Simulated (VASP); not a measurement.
# PbS (Fm-3m) in VASP: G0W0 quasiparticle levels with LDA

Aim: the G0W0 quasiparticle levels of PbS with LDA.

Everything below comes from runs of VASP 6.6.1. Logs are shortened: lines on timing, memory, paths and dates and some standing lists are left out, and cuts for length are marked.

## (1) The cell of the first run

The structure is cubic, space group Fm-3m (No. 225). Conventional cell: a = 5.941 Å, b = 5.941 Å, c = 5.941 Å, α = 90.00°, β = 90.00°, γ = 90.00°. Within 3.9 Å of Pb (site symmetry m-3m) lie 6 S at 2.97 Å. S (site symmetry m-3m) has 6 Pb at 2.97 Å within 3.9 Å.

## (2) G0W0 quasiparticle levels, LDA

POSCAR

```
PbS
1.0
    0.0000000000      2.9705683269      2.9705683269
    2.9705683269      0.0000000000      2.9705683269
    2.9705683269      2.9705683269      0.0000000000
Pb S
1 1
Direct
    0.0000000000      0.0000000000      0.0000000000
    0.5000000000      0.5000000000      0.5000000000
```

INCAR.step1

```
  ALGO = Normal
  EDIFF = 1E-8
  ENCUT = 500
  GGA = CA
  ISMEAR = 0
  LASPH = T
  LCHARG = F
  LREAL = F
  LWAVE = T
  NELM = 100
  PREC = Accurate
  SIGMA = 0.01
```

INCAR.step2

```
  ALGO = Exact
  EDIFF = 1E-8
  ENCUT = 500
  GGA = CA
  ISMEAR = 0
  ISTART = 1
  LASPH = T
  LCHARG = F
  LOPTICS = T
  LREAL = F
  LWAVE = T
  NBANDS = 71
  NELM = 1
  PREC = Accurate
  SIGMA = 0.01
```

INCAR.step3

```
  ALGO = EVGW0
  EDIFF = 1E-8
  ENCUT = 500
  ENCUTGW = 80.0
  GGA = CA
  ISMEAR = 0
  ISTART = 1
  LASPH = T
  LCHARG = F
  LREAL = F
  LWAVE = F
  NBANDS = 71
  NBANDSGW = 19
  NELMGW = 1
  NOMEGA = 48
  PREC = Accurate
  PRECFOCK = Fast
  SIGMA = 0.01
```

KPOINTS

```
k-points
0
Gamma
  4 4 4
```

Potentials or basis: VASP PAW LDA potentials, release 64 (Pb_d_GW, S_GW).

Command:

```bash
$ cat potpaw_LDA.64/Pb_d_GW/POTCAR potpaw_LDA.64/S_GW/POTCAR > POTCAR
$ cp INCAR.step1 INCAR
$ mpirun -np 1 vasp_std > vasp.out
$ cp INCAR.step2 INCAR
$ mpirun -np 1 vasp_std > vasp.out
$ cp INCAR.step3 INCAR
$ mpirun -np 1 vasp_std > vasp.out
```

OUTCAR:

```text
EDIFF = 1E-8
   ENCUT = 500
   ENCUTGW = 80.0
   GGA = CA
   ISMEAR = 0
   ISTART = 1
   LASPH = T
   LREAL = F
   NELMGW = 1
   PREC = Accurate
   PRECFOCK = Fast

 ion  position               nearest neighbor table
   1  0.000  0.000  0.000-
   2  0.500  0.500  0.500-

  LATTYP: Found a face centered cubic cell.
 ALAT       =     5.9411366538

  Lattice vectors:

 A1 = (   0.0000000000,   2.9705683269,   2.9705683269)
 A2 = (   2.9705683269,   0.0000000000,   2.9705683269)
 A3 = (   2.9705683269,   2.9705683269,   0.0000000000)

Analysis of symmetry for initial positions (statically):
=====================================================================
 Subroutine PRICEL returns:
 Original cell was already a primitive cell.

 Routine SETGRP: Setting up the symmetry group for a
 face centered cubic supercell.

 Subroutine GETGRP returns: Found 48 space group operations
 (whereof 48 operations were pure point group operations)
 out of a pool of 48 trial point group operations.

The static configuration has the point symmetry O_h .

Analysis of symmetry for dynamics (positions and initial velocities):
=====================================================================
 Subroutine PRICEL returns:
 Original cell was already a primitive cell.

 Routine SETGRP: Setting up the symmetry group for a
 face centered cubic supercell.

 Subroutine GETGRP returns: Found 48 space group operations
 (whereof 48 operations were pure point group operations)
 out of a pool of 48 trial point group operations.

The dynamic configuration has the point symmetry O_h .

 Subroutine INISYM returns: Found 48 space group operations
 (whereof 48 operations are pure point group operations),
 and found     1 'primitive' translations

----------------------------------------------------------------------------------------

                                     Primitive cell

  volume of cell :      52.4262

  direct lattice vectors                    reciprocal lattice vectors
     0.000000000  2.970568327  2.970568327    -0.168317960  0.168317960  0.168317960
[... 38 lines left out ...]

 Found      8 irreducible k-points:

 Following reciprocal coordinates:
            Coordinates               Weight
  0.000000  0.000000  0.000000      1.000000
  0.250000  0.000000  0.000000      8.000000
  0.500000  0.000000  0.000000      4.000000
  0.250000  0.250000  0.000000      6.000000
  0.500000  0.250000  0.000000     24.000000
 -0.250000  0.250000  0.000000     12.000000
  0.500000  0.500000  0.000000      3.000000
 -0.250000  0.500000  0.250000      6.000000
   k-points           NKPTS =      8   k-points in BZ     NKDIM =     64   number of bands    NBANDS=     71
   number of dos      NEDOS =    301   number of ions     NIONS =      2
   total plane-waves  NPLWV =  32768
   dimension x,y,z NGX =    32 NGY =   32 NGZ =   32
   dimension x,y,z NGXF=    64 NGYF=   64 NGZF=   64
   ions per type =               1   1
   NGX,Y,Z   is equivalent  to a cutoff of  12.66, 12.66, 12.66 a.u.
   NGXF,Y,Z  is equivalent  to a cutoff of  25.33, 25.33, 25.33 a.u.
 SYSTEM =  unknown system
   PREC   = accura    normal or accurate (medium, high low for compatibility)
   ISTART =      1    job   : 0-new  1-cont  2-samecut
   ICHARG =      0    charge: 1-file 2-atom 10-const
   ISPIN  =      1    spin polarized calculation?
   LNONCOLLINEAR =      F non collinear calculations
   LSORBIT =      F    spin-orbit coupling
   LASPH  =      T    aspherical Exc in radial PAW
   ENCUT  =  500.0 eV  36.75 Ry    6.06 a.u.   7.66  7.66  7.66*2*pi/ulx,y,z
   NELM   =     60;   NELMIN=  2; NELMDL=  0     # of ELM steps
   EDIFF  = 0.1E-07   stopping-criterion for ELM
   LREAL  =      F    real-space projection
   EDIFFG = 0.1E-06   stopping-criterion for IOM
   NSW    =      0    number of steps for IOM
   IBRION =     -1    ionic relax: 0-MD 1-quasi-New 2-CG
   NFREE  =      0    steps in history (QN), initial steepest desc. (CG)
   ISIF   =      0    stress and relaxation
   ISYM   =      3    0-nonsym 1-usesym 2-fastsym
   POTIM  = 0.5000    time-step for ionic-motion
   TEBEG  =    0.0;   TEEND  =   0.0 temperature during run
   PSTRESS=    0.0 pullay stress
   NELECT =      22.0000    total number of electrons
   NUPDOWN=      -1.0000    fix difference up-down
   EMIN   =  10.00;   EMAX   =-10.00  energy-range for DOS
   EFERMI =   0.00;   METHOD = LEGACY
   ISMEAR =     0;   SIGMA  =   0.01  broadening in eV -4-tet -1-fermi 0-gaus
   EFERMI_NEDOS =   21; number of points for ismear=-14 and -15
   IALGO  =     38    algorithm
   IMIX   =      4    mixing-type and parameters
     AMIX     =   0.40;   BMIX     =  1.00
     AMIX_MAG =   1.60;   BMIX_MAG =  1.00
  volume/ion in A,a.u.               =      26.21       176.89
  Fermi-wavevector in a.u.,A,eV,Ry     =   1.225649  2.316141 20.438888  1.502216
  Thomas-Fermi vector in A             =   2.360679
   LORBIT       =      0    0 simple, 1 ext, 2 COOP (PROOUT), +10 PAW based schemes
   GGA     = CA    functional components
   LHFCALC =     T    Hartree Fock is set to
   PRECFOCK=fast      Normal, Fast or Accurate (Low or Medium for compatibility)
   ENCUT4O =  -1.0   cutoff for four orbital integrals eV
   NKREDX  =     1    reduce k-point grid by
   NKREDY  =     1    reduce k-point grid by
   NKREDZ  =     1    reduce k-point grid by
   AEXX    =    1.0000 exact exchange contribution
   HFSCREEN=    0.0000 screening length (either q_TF or 0.3 A-1)
   HFSCREENC=   0.0000 screening length for correlation (either q_TF or 0.3 A-1)
   ENCUTFOCK=  -1.0 apply spherical cutoff to Coloumb kernel
   IVDW    =     0    specifies the selected vdW correction
   LEPSILON=     F    determine dielectric tensor
   LRPA    =     F    only Hartree local field effects (RPA)
   LRPAFORCE           =     F    calculate RPA forces
   ENCUTGW             =  80.0    cutoff for response function in eV
   ENCUTGWSOFT         =  64.0    soft cutoff for Coulomb kernel in GW response function in eV
   ENCUTLF             =  -1.0    cutoff for local field effects
   NELMGW              =     1    number of iterations in solving QP/BSE equation
   NELMHF              =     1    number of iterations in the inner HF iteration
   NKREDLFX            =     1    NKREDLFY  =   1   NKREDLFZ  =   1
 non-spin polarized calculation
 Gauss-broadening in eV      SIGMA  =   0.01
  energy-cutoff  :      500.00
  volume of cell :       52.43
 maximum number of plane-waves:      1363
 NGX is ok and might be reduce to    32
  NGX = 18; NGY = 18; NGZ = 18
   NGX = 15   NGY = 15   NGZ = 15
 maximum number of plane-waves:        92
 NGX is ok and might be reduce to    14

 QP shifts <psi_nk| G(iteration)W_0 |psi_nk>: iteration 1
 for sc-GW calculations column KS-energies equals QP-energies in previous step
 and V_xc(KS)=  KS-energies - (<T + V_ion + V_H > + <T+V_H+V_ion>^1  + <V_x>^1)

 k-point   1 :       0.0000    0.0000    0.0000
  band No.  KS-energies  QP-energies   sigma(KS)   V_xc(KS)     V^pw_x(r,r')   Z            occupation Imag(sigma)

      1    -135.2981    -163.0988     -29.2253       6.2320     -36.1242       0.7841       2.0000       1.1861
      2     -13.2277     -21.7570     -20.4368      -9.8286     -25.1833       0.8040       2.0000       1.0854
      3     -13.2277     -21.7570     -20.4368      -9.8286     -25.1833       0.8040       2.0000       1.0854
      4     -13.2277     -21.7570     -20.4368      -9.8286     -25.1833       0.8040       2.0000       1.0854
      5     -13.2187     -21.7568     -20.4971      -9.8739     -25.2938       0.8037       2.0000       1.1104
      6     -13.2187     -21.7568     -20.4971      -9.8739     -25.2938       0.8037       2.0000       1.1104
[... 159 lines left out ...]
      5     -13.2110     -21.7543     -20.4532      -9.8298     -25.1998       0.8042       2.0000       1.0854
      6     -13.1653     -21.7472     -20.5187      -9.8393     -25.2619       0.8036       2.0000       1.0779
[... 11 lines left out ...]
     18      15.5709      17.1622      -8.9438     -10.8455      -4.1516       0.8368       0.0000      -1.2248
     19      16.2067      17.6167      -9.6649     -11.3362      -4.9603       0.8436       0.0000      -1.2237
```

OUTCAR.step1:

```text
EDIFF = 1E-8
   ENCUT = 500
   GGA = CA
   ISMEAR = 0
   LASPH = T
[... 346 lines left out ...]
 -----------------------------------------------------------------------------------
      0.00000      0.00000      0.00000        -0.000000      0.000000      0.000000
      2.97057      2.97057      2.97057         0.000000     -0.000000     -0.000000
 -----------------------------------------------------------------------------------
    total drift:                                0.000000     -0.000000     -0.000000

  FREE ENERGIE OF THE ION-ELECTRON SYSTEM (eV)
  ---------------------------------------------------
  free  energy   TOTEN  =        -9.9663414424 eV

  energy  without entropy=       -9.9663414424  energy(sigma->0) =       -9.96634144
```

Wall time 6.7 min (1 thread of Intel Xeon 8259CL, shared host); peak memory 0.58 GiB.

What came out:

```
Quasiparticle gap                                   : 1.15 eV
Least direct quasiparticle gap                      : 1.15 eV
Band gap of the starting levels on the mesh         : 0.22 eV
Least direct gap of the starting levels on the mesh : 0.22 eV
```

Caveat: the k points lie up to 0.46 Å⁻¹ apart; screening cutoff and mesh are small and nothing is extrapolated, so the quasiparticle values aren't converged; spin-orbit coupling is left out, which moves the levels of the heavy elements.

Follow-up:

There is a warning in the output of the VASP run above:

```
Automatic setting of frequency mesh for GW failed. Frequency mesh
properly not suitable for determining QP energies. Consider
increasing number of kpoints.
```

The frequency grid, with NOMEGA = 48 and OMEGAMAX left to VASP, is too coarse for a Kohn–Sham gap of 0.22 eV. The warning speaks of k-points, but it appears when OMEGAMAX/NOMEGA is more than about half the Kohn–Sham gap, and a denser frequency grid ends it on the same k mesh.

So the calculation was run again with these lines in the INCAR, and nothing else changed:

```
NOMEGA = 304
OMEGAMAX = 30
```

The warning no longer appears. A third run, with NOMEGA = 464, tests whether that is enough.

|  | first run | second run | third run |
| --- | --- | --- | --- |
| quasiparticle gap (eV) | 1.15 | 0.47 | 0.47 |

The coarse grid made the gap 0.68 eV too wide. Refining further doesn't move it, so about 0.47 eV is the value to keep from these settings. The k mesh, the bands and the response cutoff are unchanged, so this says nothing about their convergence.

All runs used VASP 6.6.1, the later ones in a build with local bug fixes that don't change this comparison. The second took 256 s on one core of an Intel Xeon Platinum 8375C, on a shared host.
